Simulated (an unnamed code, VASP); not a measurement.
**PtSeO: VASP beside the unnamed code**

One calculation is typed for both programs; each brings its own data sets. How far apart do they land? The cell is invented: As first built, before any earlier steps moved the atoms or strained the cell (in the runner's words): it takes the PtSeS structure with some of its atoms replaced by other elements, volume scaled by an estimate. It may not be a known or stable phase. The cell is taken from a series of VASP runs on this material, whose earlier steps may have relaxed, scaled or displaced it; both programs get it as it stands. Other levels of theory on this material are compared in a session of their own. Valence electrons are named where the data sets of a main pair hold unlike numbers.

Program: the unnamed code. Level of theory: plane waves, with VASP 6.6.1 beside it; PBEsol and PBEsol, spin-orbit coupling. Results are calculated unless marked as measured.

## 1. The starting structure

The structure is trigonal, space group P3m1 (No. 156). The conventional cell has a = 3.449 Å, b = 3.449 Å, c = 4.277 Å, α = 90.00°, β = 90.00°, γ = 120.00°. Pt has 3 O at 2.22 Å and 3 Se at 2.39 Å nearest. Se has 3 Pt at 2.39 Å nearest. O has 3 Pt at 2.22 Å nearest. As first built, before any earlier steps moved the atoms or strained the cell (in the runner's words): sites of the PtSeS structure (space group 156) filled with other elements, volume scaled by an estimate. Farther neighbours and most contacts between anions are not listed.

## 2. VASP: band structure, PBEsol

A single point takes one fixed geometry, so differences don't come from the geometry; what else differs is listed under the comparison.

Lines of VASP's logs that name or quote its potential files are left out.

Contents of INCAR:

```
SYSTEM = PtSeO
PREC = Accurate
ENCUT = 520
EDIFF = 1E-06
NELM = 100
ISMEAR = -1
SIGMA = 0.05
LREAL = .FALSE.
ALGO = Normal
GGA = PS
NBANDS = 24
LORBIT = 11
LWAVE = .FALSE.
LCHARG = .FALSE.
```

Contents of POSCAR:

```
PtSeO
1.0
    3.4485343508     -0.0000000244      0.0000000000
   -1.7242677183      2.9865180518      0.0000000000
    0.0000000000      0.0000000000      4.2769478533
Pt Se O
1 1 1
Direct
    0.3333333300      0.6666666700      0.0260135360
    0.0000000000      0.0000000000      0.7180030245
    0.6666666700      0.3333333300      0.2559834395
```

Contents of KPOINTS:

```
Automatic mesh
0
Gamma
8 8 5
0 0 0
```

Contents of KPOINTS_OPT:

```
Line mode
16
Line-mode
Reciprocal
  0.00000000   0.00000000   0.00000000 GAMMA
  0.50000000   0.00000000   0.00000000 M

  0.50000000   0.00000000   0.00000000 M
  0.33333333   0.33333333   0.00000000 K

  0.33333333   0.33333333   0.00000000 K
  0.00000000   0.00000000   0.00000000 GAMMA

  0.00000000   0.00000000   0.00000000 GAMMA
  0.00000000   0.00000000   0.50000000 A

  0.00000000   0.00000000   0.50000000 A
  0.50000000   0.00000000   0.50000000 L

  0.50000000   0.00000000   0.50000000 L
  0.33333333   0.33333333   0.50000000 H

  0.33333333   0.33333333   0.50000000 H
  0.00000000   0.00000000   0.50000000 A

  0.50000000   0.00000000   0.50000000 L
  0.50000000   0.00000000   0.00000000 M

  0.33333333   0.33333333   0.00000000 K
  0.33333333   0.33333333   0.50000000 H
```

PAW data sets: Pt, Se and O (PBE family, release 64).

The run is started by

```sh
$ mpirun -np 1 vasp_std
```

Numbers of over 12 decimals in the logs are rounded to 6 here.

Log:

```text
[banner, memory and clock lines left out]
running    1 mpi-ranks, on    1 nodes
 distrk:  each k-point on    1 cores,    1 groups
 distr:  one band on    1 cores,    1 groups

 POSCAR found type information on POSCAR PtSeO
 POSCAR found :  3 types and       3 ions
|                                                                             |
|               ----> ADVICE to this user running VASP <----                  |
|                                                                             |
|     You enforced a specific xc type in the INCAR file but a different       |
|     [... a line on the potential file left out ...]
|     I HOPE YOU KNOW WHAT YOU ARE DOING!                                     |
|                                                                             |

 LDA part: xc-table for (Slater+PW92), standard interpolation
 POSCAR, INCAR and KPOINTS ok, starting setup
 FFT: planning ... GRIDC
 FFT: planning ... GRID_SOFT
 FFT: planning ... GRID
 WAVECAR not read
 entering main loop
       N       E                     dE             d eps       ncg     rms          rms(c)
DAV:   1     0.105870395807E+03    0.10587E+03   -0.10637E+04  1920   0.854E+02
DAV:   2    -0.151965643571E+02   -0.12107E+03   -0.11480E+03  2360   0.202E+02
DAV:   3    -0.196550244247E+02   -0.44585E+01   -0.44365E+01  2392   0.376E+01
DAV:   4    -0.196763930481E+02   -0.21369E-01   -0.21367E-01  2240   0.281E+00
DAV:   5    -0.196765883977E+02   -0.19535E-03   -0.19535E-03  2432   0.282E-01    0.176E+01
DAV:   6    -0.180356051567E+02    0.16410E+01   -0.75021E+00  2104   0.302E+01    0.137E+01
DAV:   7    -0.171295354913E+02    0.90607E+00   -0.86258E+00  2088   0.138E+01    0.588E+00
DAV:   8    -0.170311319888E+02    0.98404E-01   -0.65831E-01  2232   0.429E+00    0.214E+00
DAV:   9    -0.170165117290E+02    0.14620E-01   -0.71443E-02  2168   0.163E+00    0.686E-01
DAV:  10    -0.170152191534E+02    0.12926E-02   -0.73106E-03  2264   0.496E-01    0.204E-01
DAV:  11    -0.170149664638E+02    0.25269E-03   -0.70094E-04  2264   0.156E-01    0.810E-02
DAV:  12    -0.170149499446E+02    0.16519E-04   -0.20321E-04  2320   0.713E-02    0.161E-02
DAV:  13    -0.170149505165E+02   -0.57187E-06   -0.16329E-05  2256   0.226E-02    0.599E-03
DAV:  14    -0.170149508410E+02   -0.32454E-06   -0.72597E-07  1384   0.475E-03
   1 F= -.17014951E+02 E0= -.17014571E+02  d E =-.759988E-03
 Start KPOINTS_OPT (optional k-point list driver)
k-point batch [1-40\144]
       N       E                     dE             ncg
DAV:   1     0.554599367545E+04   -0.18497E+05     1920
DAV:   2     0.812434768714E+03   -0.47336E+04     2304
DAV:   3     0.647620908406E+03   -0.16481E+03     2472
DAV:   4     0.646606539694E+03   -0.10144E+01     2304
DAV:   5     0.646593203779E+03   -0.13336E-01     2528
DAV:   6     0.646592957459E+03   -0.24632E-03     2272
DAV:   7     0.646592952658E+03   -0.48007E-05     2312
DAV:   8     0.646592952413E+03   -0.24543E-06     1688
[...]
k-point batch [121-144\144]
       N       E                     dE             ncg
DAV:   1     0.138275122901E+05   -0.17238E+05     1152
DAV:   2     0.110209233906E+05   -0.28066E+04     1440
DAV:   3     0.109273221548E+05   -0.93601E+02     1392
DAV:   4     0.109267702794E+05   -0.55188E+00     1440
DAV:   5     0.109267629673E+05   -0.73121E-02     1504
DAV:   6     0.109267628310E+05   -0.13635E-03     1408
DAV:   7     0.109267628283E+05   -0.27055E-05     1408
DAV:   8     0.109267628282E+05   -0.11808E-06     1080
```

Parts of OUTCAR (step 2):

```text
ion  position               nearest neighbor table
   1  0.333  0.667  0.026-   3 2.22   3 2.22   3 2.22   2 2.39   2 2.39   2 2.39
   2  0.000  0.000  0.718-   1 2.39   1 2.39   1 2.39
   3  0.667  0.333  0.256-   1 2.22   1 2.22   1 2.22

  LATTYP: Found a hexagonal cell.
 ALAT       =     3.4485343508
 C/A-ratio  =     1.2402219083

 Subroutine GETGRP returns: Found  6 space group operations
 (whereof  6 operations were pure point group operations)

The static configuration has the point symmetry C_3v.

 Found     40 irreducible k-points:

   k-points           NKPTS =     40   k-points in BZ     NKDIM =     40   number of bands    NBANDS=     24

   dimension x,y,z NGX =    28 NGY =   28 NGZ =   32
   dimension x,y,z NGXF=    56 NGYF=   56 NGZF=   64

   ENCUT  =  520.0 eV  38.22 Ry    6.18 a.u.   6.41  6.41  7.95*2*pi/ulx,y,z

   NELECT =      22.0000    total number of electrons

 k-points in reciprocal lattice and weights: Automatic mesh
   0.00000000  0.00000000  0.00000000       0.003
   0.12500000  0.00000000  0.00000000       0.019
   0.25000000  0.00000000  0.00000000       0.019
   0.37500000  0.00000000  0.00000000       0.019
   0.50000000  0.00000000  0.00000000       0.009
   0.12500000  0.12500000  0.00000000       0.019
   0.25000000  0.12500000  0.00000000       0.038
   0.37500000  0.12500000  0.00000000       0.038
   0.25000000  0.25000000  0.00000000       0.019
[...]
0.25000000  0.25000000  0.40000000       0.038
   0.37500000  0.25000000  0.40000000       0.038

 average (electrostatic) potential at core
       1 -67.7793       2 -52.3641       3 -68.4547

 E-fermi :   6.8803

 k-point     1 :       0.0000    0.0000    0.0000
  band No.  band energies     occupation
    ...
      7       3.4265      2.00000
      8       5.1705      2.00000
      9       5.4112      2.00000
     10       5.4112      2.00000
     11       6.8752      1.05011
     12       8.9633      0.00000
     13       8.9633      0.00000
     14       9.9444      0.00000
     15      12.9692      0.00000
     16      16.5225      0.00000
    ...

 k-point     2 :       0.1250    0.0000    0.0000
  band No.  band energies     occupation
    ...
      7       3.2249      2.00000
      8       4.4804      2.00000
      9       5.4255      2.00000
     10       5.5067      2.00000
     11       6.4302      1.99975
     12       8.8732      0.00000
     13       8.9348      0.00000
     14      10.7006      0.00000
     15      13.9055      0.00000
     16      15.9604      0.00000
    ...

 k-point     3 :       0.2500    0.0000    0.0000
  band No.  band energies     occupation
    ...
      7       2.9094      2.00000
      8       3.9173      2.00000
      9       5.1512      2.00000
     10       5.1855      2.00000
     11       5.6762      2.00000
     12       8.7464      0.00000
     13       9.0440      0.00000
     14      12.2236      0.00000
     15      14.1689      0.00000
     16      16.2755      0.00000
    ...

  Total        0.0209368      0.0209368      0.0311471     -0.0000000      0.0000000     -0.0000000
  in kB        0.7615298      0.7615297      1.1329063     -0.0000001      0.0000000     -0.0000000
  external PRESSURE =       0.8853219 kB  Pullay stress =       0.0000000 kB

  energy-cutoff  :      520.00
  volume of cell :       44.05
      direct lattice vectors                 reciprocal lattice vectors
     3.448534351 -0.000000024  0.000000000     0.289978264  0.167419098  0.000000000
    -1.724267718  2.986518052  0.000000000     0.000000002  0.334838091  0.000000000
     0.000000000  0.000000000  4.276947853     0.000000000  0.000000000  0.233811595

 POSITION                                       TOTAL-FORCE (eV/Angst)
 -----------------------------------------------------------------------------------
     -0.00000      1.99101      0.11126        -0.000000     -0.000000     -0.002040
      0.00000      0.00000      3.07086        -0.000000      0.000000     -0.003140
      1.72427      0.99551      1.09483         0.000000     -0.000000      0.005180
 -----------------------------------------------------------------------------------
    total drift:                               -0.000028      0.000016      0.000312

  FREE ENERGIE OF THE ION-ELECTRON SYSTEM (eV)
  ---------------------------------------------------
  free  energy   TOTEN  =       -17.0149508410 eV

  energy  without entropy=      -17.0141908531  energy(sigma->0) =      -17.01457085

 total charge
# of ion       s       p       d       tot
------------------------------------------
    1        0.661   0.660   8.003   9.323
    2        1.509   2.188   0.108   3.804
    3        1.578   3.264   0.000   4.843
--------------------------------------------------
tot          3.748   6.111   8.111  17.970

[... 3 further parts left out ...]
```

Spin-orbit coupling is off here; with elements this heavy it splits and shifts levels by tenths of an eV or more.

## 3. The unnamed code: band structure, PBEsol

The unnamed code runs on its default PAW (the set named soft_2) files.

The same cell, functional, mesh and smearing now go to the unnamed code, which takes its cutoff from its data sets.

Contents of input.yaml:

```yaml
crystal:
  lattice:
    - [3.4485343508, -2.44e-08, 0.0]
    - [-1.7242677183, 2.9865180518, 0.0]
    - [0.0, 0.0, 4.2769478533]
  atoms:
    - { symbol: Pt, position: [0.33333333, 0.66666667, 0.026013536] }
    - { symbol: Se, position: [0.0, 0.0, 0.7180030245] }
    - { symbol: O, position: [0.66666667, 0.33333333, 0.2559834395] }
hamiltonian:
  xc: pbesol
  pseudopotentials: { kind: paw }
kpoints:
  mp_grid: { grid: [8, 8, 5] }
  band_path:
    path:
      - [0.0, 0.0, 0.0]
      - [0.13333, 0.0, 0.0]
      - [0.3, 0.0, 0.0]
      - [0.46667, 0.0, 0.0]
      - [0.46667, 0.06667, 0.0]
      - [0.41111, 0.17778, 0.0]
      - [0.35556, 0.28889, 0.0]
      - [0.28889, 0.28889, 0.0]
      - [0.17778, 0.17778, 0.0]
      - [0.06667, 0.06667, 0.0]
      - [0.0, 0.0, 0.03333]
      - [0.0, 0.0, 0.2]
      - [0.0, 0.0, 0.36667]
      - [0.0, 0.0, 0.5]
      - [0.16667, 0.0, 0.5]
      - [0.3, 0.0, 0.5]
      - [0.46667, 0.0, 0.5]
      - [0.46667, 0.06667, 0.5]
      - [0.41111, 0.17778, 0.5]
      - [0.35556, 0.28889, 0.5]
      - [0.28889, 0.28889, 0.5]
      - [0.17778, 0.17778, 0.5]
      - [0.06667, 0.06667, 0.5]
      - [0.5, 0.0, 0.46667]
      - [0.5, 0.0, 0.3]
      - [0.5, 0.0, 0.13333]
      - [0.33333, 0.33333, 0.0]
      - [0.33333, 0.33333, 0.16667]
      - [0.33333, 0.33333, 0.33333]
      - [0.33333, 0.33333, 0.5]
    npoints: 1
scf:
  occupations: { method: fermi_dirac, width: 0.05 }
  n_extra_bands: 7
output:
  forces: true
  stress: true
  eigenvalues: true
```

The run is started by

```sh
$ dft run input.yaml --threads 2 --pin off --max-ram 4608MiB --backend cpu --events-out ev --progress --plain --runs-dir out
```

Log:

```text
Warning: the atoms were moved onto the symmetric positions of the space group found under crystal.symmetry.tolerance 1.0e-5 (fractional; no operation is sought that the atoms, as they stand in a round, miss by more than twice it, and no atom is moved by as much as it), and the run uses the moved positions. Before a round's move an operation carried an atom to 3.45e-8 Å from where it should land, the largest such dist [...]
scf.n_extra_bands = 7 over 20 filled bands (N_el = 40.0): the run solves 27 bands
Engine: dft, x86_64-unknown-linux-gnu
Pseudopotentials: kind: paw
Pseudopotential: Pt, paw, valence charge 18, recommended cutoff 420 eV (normal), Pt.paw
Pseudopotential: Se, paw, valence charge 16, recommended cutoff 420 eV (normal), Se.paw
Pseudopotential: O, paw, valence charge 6, recommended cutoff 420 eV (normal), O.paw
Functional definition: PBEsol
  exchange = pbesol_x
  correlation = pbesol_c
Crystal: 3 atoms, lattice volume = 44.049 Å³
Basis set: ecut = 420 eV, 855 PW (Γ), exchange–correlation on 48×48×60 points (8 copies of the dense FFT grid, shifted against one another)
Bands: 27, of which v1, the nominal top of the filled ones, is band 20 counted from 1 (19 counted from 0)
Symmetry: 6 space group operations
Space group: P3m1 (ITA 156), of the structure as read, at distance tolerance 3.5e-5 Å
k-points: 40 of 320 (time reversal used)
Non-local potential: Pt, projectors of the file, l = 0: 3, l = 1: 2, l = 2: 2, l = 3: 1
Non-local potential: Se, projectors of the file, l = 0: 2, l = 1: 2, l = 2: 3, l = 3: 1
Non-local potential: O, projectors of the file, l = 0: 2, l = 1: 2, l = 2: 1
PAW form: soft (Blöchl's): semilocal exchange-correlation on the pseudo side does not see the compensation charge
PAW frozen core: Pt, regenerated for the run's functional, and the local potential with it (the file was generated under x = pbe(κ = 0.804, μ = 0.219515), c = pbe(β = 0.066725))
PAW frozen core: Se, regenerated for the run's functional, and the local potential with it (the file was generated under x = pbe(κ = 0.804, μ = 0.219515), c = pbe(β = 0.066725))
PAW frozen core: O, regenerated for the run's functional, and the local potential with it (the file was generated under x = pbe(κ = 0.804, μ = 0.219515), c = pbe(β = 0.066725))
PAW one-centre angular grid: Pt, 590 points (default); XC on 64 Gauss nodes
PAW one-centre angular grid: Se, 590 points (default); XC on 64 Gauss nodes
PAW one-centre angular grid: O, 110 points (default); XC on 64 Gauss nodes
Initial density: superposition of atomic densities (neutral atoms: chi_scale 0, normalization atom), corrected by the library's trained network
Initial wavefunctions: pseudopotential atomic-orbital guess
Functional: x = pbesol(κ = 0.804, μ = 0.123457), c = pbesol(β = 0.046)
SCF iter   1: F=—  HF=-18367.324209 eV  |F-HF|=—  |Δ(HF+E_count)|=         —  Δρ=9.48e-3  dr2=2.85e-2  ethr=1.77e-3  ⟨swp⟩=5.8  Hψ=4702  notcnv=0
preconditioner: auto → Kerker (q_TF=auto, 2.685 Å⁻¹)  [metal: Δε(μ)=0.131 eV  Ē_g=13.138 eV  σ=0.050 eV  W_gap=0.46  n_scr=20 (ndim 8)  ℏωp=26.2 eV  f_vac=0.001  D(μ)=0.09/eV (n_scr^D=0)]
SCF iter   2: F=—  HF=-18367.319232 eV  |F-HF|=—  |Δ(HF+E_count)|=   4.98e-3  Δρ=4.92e-3  dr2=9.18e-3  ethr=7.13e-5  ⟨swp⟩=2.2  Hψ=1671  notcnv=0  defer=73
SCF iter   3: F=—  HF=-18367.317006 eV  |F-HF|=—  |Δ(HF+E_count)|=   2.23e-3  Δρ=8.39e-4  dr2=5.18e-4  ethr=2.29e-5  ⟨swp⟩=2.0  Hψ=1562  notcnv=0  defer=73
SCF iter   4: F=—  HF=-18367.316899 eV  |F-HF|=—  |Δ(HF+E_count)|=   1.07e-4  Δρ=3.81e-4  dr2=9.54e-5  ethr=1.30e-6  ⟨swp⟩=2.1  Hψ=1427  notcnv=0  defer=73
SCF iter   5: F=—  HF=-18367.316896 eV  |F-HF|=—  |Δ(HF+E_count)|=   2.62e-6  Δρ=1.12e-4  dr2=1.00e-5  ethr=2.39e-7  ⟨swp⟩=2.5  Hψ=1500  notcnv=0  defer=73
SCF iter   6: F=—  HF=-18367.316895 eV  |F-HF|=—  |Δ(HF+E_count)|=   1.19e-6  Δρ=3.81e-5  dr2=8.31e-7  ethr=2.51e-8  ⟨swp⟩=2.0  Hψ=1387  notcnv=0  defer=73
SCF iter   7: F=-18367.316895 eV  HF=-18367.316895 eV  |F-HF|=1.31e-8  |Δ(HF+E_count)|=   4.35e-8  Δρ=1.00e-5  dr2=7.17e-8  ethr=2.50e-10  ⟨swp⟩=6.9  Hψ=5004  notcnv=0
SCF 1 converged in 7 iterations: F = -18367.316895 eV  dr2 = 7.17e-8
  greatest PAW one-centre occupation: 1.000 electrons in one spin orbital (limit 2), on the Pt atom at site 0 (counted from 0), in its partial waves of l = 0
NSCF: frozen V_eff on 30 k-points
SCF converged after 7 iterations
Free energy (F): -18367.316895 eV
Harris-Foulkes:  -18367.316895 eV  (|F-HF|=1.31e-8)
Internal energy: -18367.316209 eV  (E = F + TS)
E sigma→0 (E₀):  -18367.316552 eV
Entropy (-TS):   -0.000686 eV (-0.229 meV/atom)
Fermi energy:    14.164204 eV
--- Per-component energies (eV) ---
  E_band       = -575.085253
  E_kinetic    = 927.448066
  E_local      = -4398.986369  (includes V_loc(G=0)·N_el)
  E_nonlocal   = -339.711957
  E_hartree    = 1919.434490
  E_xc         = -435.717793
  E_vxc        = -492.944868  (∫ρ·V_xc dr)
  E_paw        = -11336.506470  (= ΣΔE_a)
  E_vpaw       = -109.752912  (= ΣTr[D̂ρ^β])
  E_aug_tail   = 0.001916  (compensation charges beyond the density's cutoff)
  E_ewald      = -4704.608813
  E_core_change = 1.330720  (= ΣΔE_core)
  E_smearing   = -0.000686  (= −TS)
  E_closure    = 0.000000  (closes the sum)
  Σ components = -18367.316895   (vs F -18367.316895, Δ=0.00e0)
--- Forces (eV/Å), atoms counted from 1 ---
  atom   1  Pt     0.00000000     0.00000000    -0.03691071
  atom   2  Se    -0.00000000    -0.00000000     0.05193119
  atom   3  O     -0.00000000     0.00000000    -0.01488424
  max |Σ_I F_I| component: 1.36e-4 eV/Å
--- Stress (GPa, compression-positive) ---
       -0.226199      -0.000000      -0.000000
       -0.000000      -0.226199       0.000000
       -0.000000       0.000000       0.058391
  P = ⅓ Tr σ = -0.1313 GPa (-1.313 kbar)
--- Band table (eV; the first three rows and the last of 40) ---
  k-point 0: bands = [... 16 lower, 12.4425, 12.6905, 12.6905, 14.1431, 16.2542, 16.2542, 17.2151, 20.2651, ... 3 higher]
  k-point 1: bands = [... 16 lower, 12.1573, 12.4996, 12.4996, 13.2201, 16.5490, 16.5490, 18.6819, 20.5578, ... 3 higher]
  k-point 2: bands = [... 16 lower, 10.8628, 12.2052, 12.2052, 12.8523, 17.0232, 17.0232, 20.6640, 21.2908, ... 3 higher]
  k-point 39: bands = [... 16 lower, 10.5082, 11.3949, 12.1617, 12.6449, 15.5515, 16.6514, 19.6474, 22.6289, ... 3 higher]
```

Run time: 2.2 s. Hardware: 2 threads of Intel Xeon Platinum 8375C at 2.90GHz (Ice Lake), shared host; peak memory 0.51 GiB.

In the SCF lines HF is the Harris–Foulkes energy and dr2 the Hartree energy of the density residual, in eV; the loop may stop once dr2 is under the threshold and the program's other checks hold. Hψ counts applications of the Hamiltonian.

## 4. Side by side

Known differences besides the potentials themselves: the data sets hold 40 valence electrons in the unnamed code (on its default PAW (the set named soft_2) files) and 22 in VASP; the cutoff is 420 eV in the unnamed code and 520 eV in VASP; the unnamed code makes its cores anew for this functional, VASP keeps those of its PBE data sets; VASP leaves aspherical gradient terms in its spheres out (LASPH is not set), the unnamed code keeps them. Total energies have different zeros and are not compared.

The two programs side by side:

```
                                        quantity  unnamed  VASP  difference
                                  pressure (GPa)   -0.13  0.09       -0.22
pressure without the unnamed code's Pulay correction (GPa)   -0.46  0.09       -0.55
```

The largest component of a force difference here is 55 meV/Å. Levels from 3 eV below to 2 eV above the Fermi level differ by 10 meV r.m.s. and 23 meV at most; each VASP level is matched to the nearest of the unnamed code, which flatters the figure a little. The unnamed code's pressure holds a Pulay correction of 0.33 GPa; VASP's holds none.

(Continued in part 2 of 2.)

[Lines on the potential files, build, host, timing and source positions are cut from VASP's logs without a mark.]

[Logs are printed without paths, hosts, clocks, repeated set-up lines and the standing remarks that a program may print on its own settings, such as how far it seeks lower states.]

[Hosts, paths, dates, database ids (printed as entryN), source tags and the programs' standing remarks are cut or masked in the printed files.]

[VASP runs that did not converge can be left out without a line of their own.]
